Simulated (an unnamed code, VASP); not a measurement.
# SiO2: VASP beside the unnamed code, part 2 of 2

Wanted: the spread between two codes on one cell, functional and k mesh. The cell is taken from a series of runs on this material, whose earlier steps may have relaxed, scaled, displaced or heated it; both programs get it as it stands.

VASP 6.6.1 and the unnamed code.

So far: The structure; the unnamed code: zone-centre phonons, LDA.

### 3. VASP: zone-centre phonons, LDA

Level of this step: LDA; plane waves and PAW (Si, O) (VASP).

The same cell, functional (in two slightly different forms) and mesh now go to VASP, with its own data sets.

Lines of VASP's logs that name or quote its potential files are left out.

Contents of INCAR:

```
SYSTEM = SiO2
PREC = Accurate
ENCUT = 600
EDIFF = 1E-08
NELM = 120
ISMEAR = 0
SIGMA = 0.01
LREAL = .FALSE.
ALGO = Normal
GGA = CA
NBANDS = 14
LORBIT = 11
LWAVE = .FALSE.
LCHARG = .FALSE.
ISIF = 2
LDIPOL = .TRUE.
IDIPOL = 3
DIPOL = 0.5 0.5 0.348
LVHAR = .TRUE.
IBRION = 8
LASPH = .TRUE.
GGA_COMPAT = .FALSE.
EFERMI = MIDGAP
NELMDL = -8
KPAR = 2
```

Contents of POSCAR:

```
SiO2
1.0
    2.5310124009      0.0000000000      0.0000000000
   -1.2655062004      2.2366541189      0.0000000000
    0.0000000000      0.0000000000     28.7000000000
Si O
1 2
Direct
    0.3330141542      0.6660283084      0.3484320557
    0.6668262562      0.3336525124      0.3857201376
    0.6668262562      0.3336525124      0.3111439739
```

Contents of KPOINTS:

```
Automatic mesh
0
Gamma
12 12 1
0 0 0
```

Potentials, in the order of the species: Si and O (LDA family, release 64).

Started as:

```
$ mpirun -np 2 vasp_std
```

Numbers of over 12 decimals in the logs are rounded to 6 here.

Log:

```text
[banner, memory and clock lines left out]
running    2 mpi-ranks, on    1 nodes
 distrk:  each k-point on    1 cores,    2 groups
 distr:  one band on    1 cores,    1 groups

 POSCAR found type information on POSCAR SiO
 POSCAR found :  2 types and       3 ions
 LDA part: xc-table for (Slater(with rela. corr.)+CA(PZ))
 , standard interpolation
 POSCAR, INCAR and KPOINTS ok, starting setup
 FFT: planning ... GRIDC
 FFT: planning ... GRID_SOFT
 FFT: planning ... GRID
 WAVECAR not read
 entering main loop
       N       E                     dE             d eps       ncg     rms          rms(c)
DAV:   1     0.163718103596E+03    0.16372E+03   -0.66076E+03  1244   0.956E+02
DAV:   2    -0.997235157866E+01   -0.17369E+03   -0.15146E+03  2208   0.207E+02
DAV:   3    -0.248838298279E+02   -0.14911E+02   -0.14807E+02  1552   0.839E+01
DAV:   4    -0.251220471782E+02   -0.23822E+00   -0.23760E+00  1632   0.121E+01
DAV:   5    -0.251269321026E+02   -0.48849E-02   -0.48833E-02  1594   0.164E+00
DAV:   6    -0.251270829339E+02   -0.15083E-03   -0.15079E-03  1620   0.275E-01
DAV:   7    -0.251270889523E+02   -0.60184E-05   -0.60183E-05  1654   0.494E-02
DAV:   8    -0.251270892316E+02   -0.27931E-06   -0.27929E-06  1644   0.966E-03    0.116E+01
DAV:   9    -0.229264655831E+02    0.22006E+01   -0.68517E+00  1492   0.211E+01    0.550E+00
DAV:  10    -0.228969600024E+02    0.29506E-01   -0.37452E-01  1624   0.463E+00    0.211E+00
DAV:  11    -0.228746317246E+02    0.22328E-01   -0.21628E-02  1582   0.140E+00    0.662E-01
DAV:  12    -0.228713303454E+02    0.33014E-02   -0.35330E-03  1582   0.549E-01    0.123E-01
DAV:  13    -0.228714189944E+02   -0.88649E-04   -0.22806E-04  1576   0.118E-01    0.458E-02
DAV:  14    -0.228714836503E+02   -0.64656E-04   -0.31559E-05  1630   0.446E-02    0.122E-02
[...]
DAV:  20    -0.228718152378E+02   -0.59935E-05   -0.10108E-07  1594   0.122E-03    0.475E-04
DAV:  21    -0.228718227598E+02   -0.75220E-05   -0.23233E-07  1456   0.162E-03    0.179E-04
DAV:  22    -0.228718249713E+02   -0.22115E-05   -0.43281E-08  1466   0.789E-04    0.250E-04
DAV:  23    -0.228718255978E+02   -0.62644E-06   -0.84493E-09  1306   0.338E-04    0.149E-04
DAV:  24    -0.228718259313E+02   -0.33350E-06   -0.25058E-09  1184   0.290E-04    0.502E-05
DAV:  25    -0.228718259934E+02   -0.62085E-07   -0.25716E-10  1298   0.110E-04    0.271E-05
DAV:  26    -0.228718260424E+02   -0.49002E-07   -0.20136E-10  1100   0.893E-05    0.222E-05
DAV:  27    -0.228718260497E+02   -0.72939E-08   -0.15406E-11  1226   0.377E-05
   1 F= -.22871826E+02 E0= -.22871826E+02  d E =0.000000E+00
 Linear response reoptimize wavefunctions to high precision
DAV:   1    -0.228718260565E+02   -0.68403E-08    0.29731E-12  1034   0.344E-05
DAV:   2    -0.228718260565E+02   -0.14552E-10    0.18005E-11  1268   0.829E-06
 Linear response DOF=           6
 Linear response progress:
  Degree of freedom:   1/  6
       N       E                     dE             d eps       ncg     rms          rms(c)
RMM:   1    -0.127147208566E-01   -0.12715E-01    0.94329E-03  4613   0.102E+00
RMM:   2    -0.120546163953E-01    0.66010E-03   -0.55917E-04  3510   0.187E-01    0.145E-01
RMM:   3    -0.120169373667E-01    0.37679E-04   -0.52759E-05  3365   0.536E-02    0.862E-02
RMM:   4    -0.120860722503E-01   -0.69135E-04   -0.70151E-05  3659   0.603E-02    0.523E-03
RMM:   5    -0.120677651247E-01    0.18307E-04   -0.21705E-06  3606   0.109E-02    0.157E-03
RMM:   6    -0.120664050912E-01    0.13600E-05   -0.66321E-08  3761   0.176E-03    0.422E-04
RMM:   7    -0.120651565827E-01    0.12485E-05   -0.12485E-08  3889   0.698E-04    0.619E-05
RMM:   8    -0.120651117431E-01    0.44840E-07    0.88801E-09  3956   0.123E-04    0.336E-05
RMM:   9    -0.120651675604E-01   -0.55817E-07    0.39589E-08  3959   0.378E-05    0.266E-06
RMM:  10    -0.120651685917E-01   -0.10313E-08    0.24445E-08  4008   0.174E-05    0.105E-06
 first order change of Fermi-energy  -0.12864E-04
 force on displaced ion       1 direction 1 : -13.782  -0.002   0.000
 Linear response progress:
  Degree of freedom:   2/  6
       N       E                     dE             d eps       ncg     rms          rms(c)
RMM:   1    -0.128231974984E-01   -0.12823E-01    0.94507E-03  2692   0.102E+00
RMM:   2    -0.121916347139E-01    0.63156E-03   -0.58024E-04  2057   0.189E-01    0.140E-01
RMM:   3    -0.121609481817E-01    0.30687E-04   -0.52961E-05  1968   0.526E-02    0.835E-02
RMM:   4    -0.122315495455E-01   -0.70601E-04   -0.66598E-05  2177   0.573E-02    0.500E-03
RMM:   5    -0.122181248662E-01    0.13425E-04   -0.11580E-06  2174   0.854E-03    0.193E-03
RMM:   6    -0.122116617568E-01    0.64631E-05   -0.12584E-07  2246   0.334E-03    0.418E-04
RMM:   7    -0.122106282738E-01    0.10335E-05    0.24808E-09  2307   0.764E-04    0.990E-05
RMM:   8    -0.122104541171E-01    0.17416E-06    0.58775E-09  2340   0.160E-04    0.361E-05
RMM:   9    -0.122105407839E-01   -0.86667E-07    0.12234E-09  2288   0.569E-05    0.102E-05
RMM:  10    -0.122105555564E-01   -0.14773E-07    0.68418E-10  2324   0.274E-05    0.590E-06
RMM:  11    -0.122105599416E-01   -0.43851E-08    0.13452E-10  2322   0.553E-05    0.301E-06
 first order change of Fermi-energy   0.15642E+00
 force on displaced ion       1 direction 2 :  -0.000 -12.218   0.000
 Linear response progress:
[...]
RMM:   8    -0.435023851092E-01   -0.10423E-03   -0.22483E-05  2226   0.187E-02    0.180E-03
RMM:   9    -0.435350619348E-01   -0.32677E-04   -0.19514E-06  2376   0.972E-03    0.127E-03
RMM:  10    -0.435549034012E-01   -0.19841E-04   -0.75901E-07  2338   0.464E-03    0.560E-04
[... 3 lines left out ...]
RMM:  14    -0.435500791773E-01    0.34865E-05   -0.19099E-07  2378   0.351E-04    0.679E-05
RMM:  15    -0.435469487832E-01    0.31304E-05    0.70430E-08  2391   0.301E-04    0.308E-05
RMM:  16    -0.435450465029E-01    0.19023E-05   -0.37252E-08  2354   0.215E-04    0.121E-05
RMM:  17    -0.435446635350E-01    0.38297E-06   -0.65948E-08  2359   0.764E-05    0.451E-06
RMM:  18    -0.435443970361E-01    0.26650E-06    0.13060E-08  2338   0.781E-05    0.439E-06
RMM:  19    -0.435443613340E-01    0.35702E-07   -0.10971E-08  2316   0.270E-05    0.174E-06
RMM:  20    -0.435443493441E-01    0.11990E-07    0.23427E-08  2203   0.178E-05    0.387E-07
RMM:  21    -0.435443475744E-01    0.17698E-08    0.26076E-08  2109   0.149E-05    0.933E-08
 first order change of Fermi-energy   0.47657E-01
 force on displaced ion       1 direction 3 :  -0.000  -0.001 -38.975
 Linear response progress:
  Degree of freedom:   4/  6
       N       E                     dE             d eps       ncg     rms          rms(c)
RMM:   1    -0.344453250241E+00   -0.34445E+00    0.27577E-01  4239   0.432E+00
RMM:   2    -0.338921623763E+00    0.55316E-02   -0.12146E-02  3495   0.670E-01    0.222E-01
RMM:   3    -0.340304065706E+00   -0.13824E-02   -0.77905E-04  3119   0.194E-01    0.122E-01
RMM:   4    -0.342362803488E+00   -0.20587E-02   -0.51793E-04  3236   0.161E-01    0.204E-02
RMM:   5    -0.342309112032E+00    0.53691E-04   -0.25468E-05  3672   0.337E-02    0.400E-03
RMM:   6    -0.342264290364E+00    0.44822E-04   -0.77271E-07  3801   0.742E-03    0.876E-04
RMM:   7    -0.342279429423E+00   -0.15139E-04   -0.92885E-08  3976   0.184E-03    0.232E-04
RMM:   8    -0.342278837713E+00    0.59171E-06    0.96826E-09  4070   0.345E-04    0.635E-05
RMM:   9    -0.342278993350E+00   -0.15564E-06    0.46393E-08  4092   0.986E-05    0.266E-05
RMM:  10    -0.342278952031E+00    0.41319E-07    0.15538E-08  3973   0.597E-05    0.356E-06
RMM:  11    -0.342278980650E+00   -0.28619E-07   -0.24078E-07  4143   0.457E-05    0.147E-06
RMM:  12    -0.342278977479E+00    0.31711E-08   -0.57015E-07  3864   0.431E-05    0.481E-07
RMM:  13    -0.342278972760E+00    0.47190E-08    0.71332E-08  3722   0.428E-05    0.170E-07
 first order change of Fermi-energy  -0.10202E-03
 force on displaced ion       2 direction 1 :  -2.028  -0.006   0.009
 Linear response progress:
  Degree of freedom:   5/  6
       N       E                     dE             d eps       ncg     rms          rms(c)
RMM:   1    -0.344819301548E+00   -0.34482E+00    0.27909E-01  2494   0.433E+00
RMM:   2    -0.339318546267E+00    0.55008E-02   -0.11889E-02  2024   0.674E-01    0.225E-01
RMM:   3    -0.340676547147E+00   -0.13580E-02   -0.78519E-04  1813   0.198E-01    0.123E-01
RMM:   4    -0.342718434892E+00   -0.20419E-02   -0.53299E-04  1883   0.164E-01    0.207E-02
RMM:   5    -0.342666310054E+00    0.52125E-04   -0.25906E-05  2228   0.342E-02    0.466E-03
RMM:   6    -0.342623761790E+00    0.42548E-04   -0.18417E-06  2254   0.760E-03    0.108E-03
RMM:   7    -0.342625934490E+00   -0.21727E-05   -0.43205E-08  2362   0.160E-03    0.452E-04
RMM:   8    -0.342632834580E+00   -0.69001E-05   -0.33664E-08  2196   0.644E-04    0.967E-05
RMM:   9    -0.342631832937E+00    0.10016E-05   -0.62690E-09  2363   0.183E-04    0.393E-05
RMM:  10    -0.342632148378E+00   -0.31544E-06   -0.89112E-09  2380   0.782E-05    0.948E-06
RMM:  11    -0.342632140668E+00    0.77107E-08   -0.19451E-08  2359   0.460E-05    0.305E-06
 first order change of Fermi-energy  -0.79216E-01
 force on displaced ion       2 direction 2 :  -0.000  -1.115   0.504
 Linear response progress:
  Degree of freedom:   6/  6
       N       E                     dE             d eps       ncg     rms          rms(c)
RMM:   1    -0.407487845588E+00   -0.40749E+00    0.68958E-01  2970   0.484E+00
RMM:   2    -0.402664955091E+00    0.48229E-02   -0.22331E-02  2229   0.110E+00    0.349E-01
RMM:   3    -0.402309538387E+00    0.35542E-03   -0.86038E-03  2176   0.578E-01    0.151E-01
[... 17 lines left out ...]
RMM:  21    -0.403492357047E+00   -0.64740E-07   -0.32643E-08  2296   0.513E-05    0.371E-07
RMM:  22    -0.403492379923E+00   -0.22876E-07   -0.16486E-08  2271   0.499E-05    0.333E-07
RMM:  23    -0.403492422180E+00   -0.42257E-07   -0.13369E-08  2345   0.501E-05    0.941E-08
 first order change of Fermi-energy  -0.21103E+01
 force on displaced ion       2 direction 3 :   0.000   0.548 -40.508
 Linear response finished
```

Parts of OUTCAR (step 3):

```text
ion  position               nearest neighbor table
   1  0.333  0.666  0.348-   3 1.82   3 1.82   2 1.82   2 1.82   3 1.84   2 1.84
   2  0.667  0.334  0.386-   1 1.82   1 1.82   1 1.84
   3  0.667  0.334  0.311-   1 1.82   1 1.82   1 1.84

  LATTYP: Found a base centered orthorhombic cell.
 ALAT       =     2.5310124009
 B/A-ratio  =     1.7673987833
 C/A-ratio  =    11.3393359866

 Subroutine GETGRP returns: Found  4 space group operations
 (whereof  2 operations were pure point group operations)

The static configuration has the point symmetry C_1h.
 The point group associated with its full space group is C_2v.

 Found     43 irreducible k-points:

   k-points           NKPTS =     43   k-points in BZ     NKDIM =     43   number of bands    NBANDS=     14

   dimension x,y,z NGX =    20 NGY =   24 NGZ =  240
   dimension x,y,z NGXF=    40 NGYF=   48 NGZF=  480

   ENCUT  =  600.0 eV  44.10 Ry    6.64 a.u.   5.06  5.13 57.32*2*pi/ulx,y,z

   NELECT =      16.0000    total number of electrons

 k-points in reciprocal lattice and weights: Automatic mesh
   0.00000000  0.00000000  0.00000000       0.007
   0.08333333  0.00000000  0.00000000       0.028
   0.16666667  0.00000000  0.00000000       0.028
   0.25000000  0.00000000  0.00000000       0.028
   0.33333333  0.00000000  0.00000000       0.028
   0.41666667  0.00000000  0.00000000       0.028
   0.50000000  0.00000000  0.00000000       0.014
   0.00000000  0.08333333  0.00000000       0.014
   0.08333333  0.08333333  0.00000000       0.028
[...]
0.16666667  0.41666667  0.00000000       0.014
   0.00000000  0.50000000  0.00000000       0.007

 dipolmoment           0.000000      0.000000      0.000000 electrons x Angstroem

 average (electrostatic) potential at core
       1 -97.6900       2 -82.0548       3 -82.0548

  Total        2.4371657      0.6745635      0.0921525      0.0000000      0.0000000      0.0000000
  in kB       24.0337000      6.6520945      0.9087462      0.0000000      0.0000000      0.0000000
  external PRESSURE =      10.5315136 kB  Pullay stress =       0.0000000 kB

  energy-cutoff  :      600.00
  volume of cell :      162.47
      direct lattice vectors                 reciprocal lattice vectors
     2.531012401  0.000000000  0.000000000     0.395098815  0.223548199  0.000000000
    -1.265506200  2.236654119  0.000000000     0.000000000  0.447096398  0.000000000
     0.000000000  0.000000000 28.700000000     0.000000000  0.000000000  0.034843206

 POSITION                                       TOTAL-FORCE (eV/Angst)
 -----------------------------------------------------------------------------------
      0.00000      1.48967     10.00000         0.000000      0.011738      0.000000
      1.26551      0.74627     11.07017        -0.000000     -0.005869      0.087384
      1.26551      0.74627      8.92983        -0.000000     -0.005869     -0.087384
 -----------------------------------------------------------------------------------
    total drift:                               -0.000010      0.000002      0.000100

 Eigenvectors and eigenvalues of the dynamical matrix
 ----------------------------------------------------

   1 f  =   30.117258 THz   189.232314 2PiTHz 1004.603598 cm-1   124.554916 meV
             X         Y         Z           dx          dy          dz
      0.000000  1.489675 10.000000     0.000000   -0.000000   -0.622283
      1.265506  0.746265 11.070168    -0.000000   -0.008604    0.553451
      1.265506  0.746265  8.929832     0.000000    0.008604    0.553451

   2 f  =   26.262291 THz   165.010840 2PiTHz  876.015728 cm-1   108.612059 meV
             X         Y         Z           dx          dy          dz
      0.000000  1.489675 10.000000     0.000000    0.015683    0.000000
      1.265506  0.746265 11.070168    -0.000000   -0.010492    0.706942
      1.265506  0.746265  8.929832    -0.000000   -0.010492   -0.706942

   3 f  =   15.007799 THz    94.296782 2PiTHz  500.606287 cm-1    62.067241 meV
             X         Y         Z           dx          dy          dz
      0.000000  1.489675 10.000000     0.729721    0.000000    0.000000
      1.265506  0.746265 11.070168    -0.483481   -0.000000   -0.000000
      1.265506  0.746265  8.929832    -0.483481   -0.000000    0.000000

   4 f  =   14.123406 THz    88.739977 2PiTHz  471.106115 cm-1    58.409688 meV
             X         Y         Z           dx          dy          dz
      0.000000  1.489675 10.000000    -0.000000    0.729517   -0.000000
      1.265506  0.746265 11.070168     0.000000   -0.483393   -0.015266
      1.265506  0.746265  8.929832     0.000000   -0.483393    0.015266

   5 f/i=    0.001296 THz     0.008144 2PiTHz    0.043233 cm-1     0.005360 meV
             X         Y         Z           dx          dy          dz
      0.000000  1.489675 10.000000     0.683745    0.000000   -0.000000
      1.265506  0.746265 11.070168     0.515991    0.000000    0.000000
      1.265506  0.746265  8.929832     0.515991    0.000000   -0.000000

   6 f/i=    0.003370 THz     0.021173 2PiTHz    0.112405 cm-1     0.013936 meV
             X         Y         Z           dx          dy          dz
      0.000000  1.489675 10.000000     0.000000   -0.683783   -0.000000
      1.265506  0.746265 11.070168     0.000000   -0.515966   -0.000073
      1.265506  0.746265  8.929832     0.000000   -0.515966    0.000073

   7 f/i=    4.436061 THz    27.872593 2PiTHz  147.971068 cm-1    18.346066 meV
             X         Y         Z           dx          dy          dz
      0.000000  1.489675 10.000000     0.000000   -0.000000    0.782515
      1.265506  0.746265 11.070168    -0.000000    0.011977    0.440104
      1.265506  0.746265  8.929832     0.000000   -0.011977    0.440104

   8 f/i=    6.584432 THz    41.371206 2PiTHz  219.633009 cm-1    27.231010 meV
             X         Y         Z           dx          dy          dz
      0.000000  1.489675 10.000000     0.000000    0.000000   -0.000000
      1.265506  0.746265 11.070168    -0.707107    0.000000   -0.000000
      1.265506  0.746265  8.929832     0.707107   -0.000000   -0.000000

   9 f/i=    7.710551 THz    48.446822 2PiTHz  257.196304 cm-1    31.888263 meV
             X         Y         Z           dx          dy          dz
      0.000000  1.489675 10.000000    -0.000000    0.000000    0.020831
      1.265506  0.746265 11.070168    -0.000000   -0.706953    0.000720
      1.265506  0.746265  8.929832     0.000000    0.706953    0.000720

 ELASTIC MODULI CONTR FROM IONIC RELAXATION (kBar)
 Direction    XX          YY          ZZ          XY          YZ          ZX
 --------------------------------------------------------------------------------
 XX          -0.4372      1.4363    -12.4049      0.0000     -0.0000      0.0000
 YY           1.4363     -6.2740      8.6354     -0.0000      0.0000     -0.0000
 ZZ         -12.4049      8.6354  -1014.9928      0.0000      0.0000      0.0000
 XY           0.0000     -0.0000      0.0000     -0.1902      0.0000      0.0000
 YZ          -0.0000      0.0000      0.0000      0.0000     -0.2037     -0.0000
 ZX           0.0000     -0.0000      0.0000      0.0000     -0.0000     -0.0000
 --------------------------------------------------------------------------------

 vacuum level on the upper side and lower side of the slab         2.382         2.382
```

The gap is read on the k-mesh alone, so it is an upper bound where the band edges lie off the mesh. Energies printed during the response cycles are not total energies of the cell.

### 4. Side by side

Known differences besides the potentials themselves: the two LDA forms differ slightly; fixed occupations in the unnamed code, narrow Gaussian smearing in VASP; the unnamed code cuts the interaction across the vacuum, VASP repeats the sheet with a dipole correction (LDIPOL); the cutoff is 420 eV in the unnamed code and 600 eV in VASP; VASP's log shows a relativistic correction to its local exchange, the unnamed code's none. Total energies have different zeros and are not compared.

Both answers:

```
                              quantity  unnamed   VASP  difference
frequency 3 of the sorted lists (cm⁻¹)     0.0  -148.0      +148.0
```

That frequency is where the two lists differ most. Here are all the zone-centre modes by rising frequency (cm⁻¹; imaginary ones negative). Three are rigid translations and should lie at zero:

```
program                                                           modes
 unnamed      -264.5, -229.8, 0.0, 0.0, 0.0, 463.5, 493.0, 876.7, 931.5
   VASP  -257.2, -219.6, -148.0, -0.1, 0.0, 471.1, 500.6, 876.0, 1004.6
```

Not compared: the zone-centre modes one by one (VASP has an acoustic mode far from zero). Where the cell holds vacuum, a pressure given here is an average over it and none of the material.

### 5. Outcome

```json
{
  "difference in frequency 3 of the sorted lists (zone-centre phonons, LDA)": "148 cm⁻¹"
}
```

What this shows: The difference in frequency 3 of the sorted lists is 148 cm⁻¹ (zone-centre phonons, LDA). What causes the difference of the zone-centre phonons, LDA pair stays open here. Such differences can come from data sets, numerical settings and the points named under the comparisons, not from the functional's error against experiment.

### Going back: the dipole correction in a response run

The input of VASP's phonon run in step 3 combines linear response (IBRION = 8) with the dipole correction (LDIPOL). VASP doesn't warn of that, but in this version the combination can spoil the modes that move atoms along the normal. The modes show it: a free slab can be moved in any direction at no cost, so three of them must be zero, yet only two lie within 10 cm⁻¹ of zero.

The rerun leaves the dipole correction out. Changes to INCAR:

```diff
-LDIPOL = .TRUE.
-IDIPOL = 3
-DIPOL = 0.5 0.5 0.348
-LVHAR = .TRUE.
-KPAR = 2
+KPAR = 4
```

KPAR shares the k points among the ranks. Before and after:

| run | LDIPOL |
| --- | --- |
| first run | on |
| rerun | off |
| finite displacements | on |

The modes in cm⁻¹, with imaginary ones negative and each column sorted, so that a row need not be the same vibration throughout:

| no. | first run | rerun | finite displacements | unnamed code, unchanged |
| --- | --- | --- | --- | --- |
| 1 | -257.2 | -257.2 | -258.6 | -264.5 |
| 2 | -219.6 | -219.6 | -222.1 | -229.8 |
| 3 | -148.0 | -0.1 | -0.1 | 0.0 |
| 4 | -0.1 | 0.0 | -0.1 | 0.0 |
| 5 | 0.0 | 0.1 | 0.0 | 0.0 |
| 6 | 471.1 | 471.1 | 471.1 | 463.5 |
| 7 | 500.6 | 500.6 | 500.7 | 493.0 |
| 8 | 876.0 | 874.9 | 874.9 | 876.7 |
| 9 | 1004.6 | 920.6 | 925.9 | 931.5 |

Finite displacements (IBRION = 6) are an independent check, and do work with the dipole correction. Row by row, the rerun and that check differ by at most 5.4 cm⁻¹. Differences are taken before rounding. The first run was on 2 MPI ranks of Intel Xeon Platinum 8488C (Sapphire Rapids), shared host. The new runs used another build of VASP 6.6.1, on 4 MPI ranks of AMD EPYC (Zen 4) in a virtual machine, shared host.

Row by row, the first run and the rerun differ most at no. 3 (-148.0 against -0.1 cm⁻¹) and no. 9 (1004.6 against 920.6 cm⁻¹). Row by row, the rerun and the unnamed code differ most at no. 2 (-219.6 against -229.8 cm⁻¹) and no. 9 (920.6 against 931.5 cm⁻¹). The new values replace the first ones. The other numbers above are still those of the first settings.

[Lines on the potential files, build, host, timing and source positions are cut from VASP's logs without a mark.]

[Logs are printed without paths, hosts, clocks, repeated set-up lines and the standing remarks that a program may print on its own settings, such as how far it seeks lower states.]

[Hosts, paths, dates, database ids (printed as entryN), source tags and the programs' standing remarks are cut or masked in the printed files.]

[VASP runs that did not converge can be left out without a line of their own.]
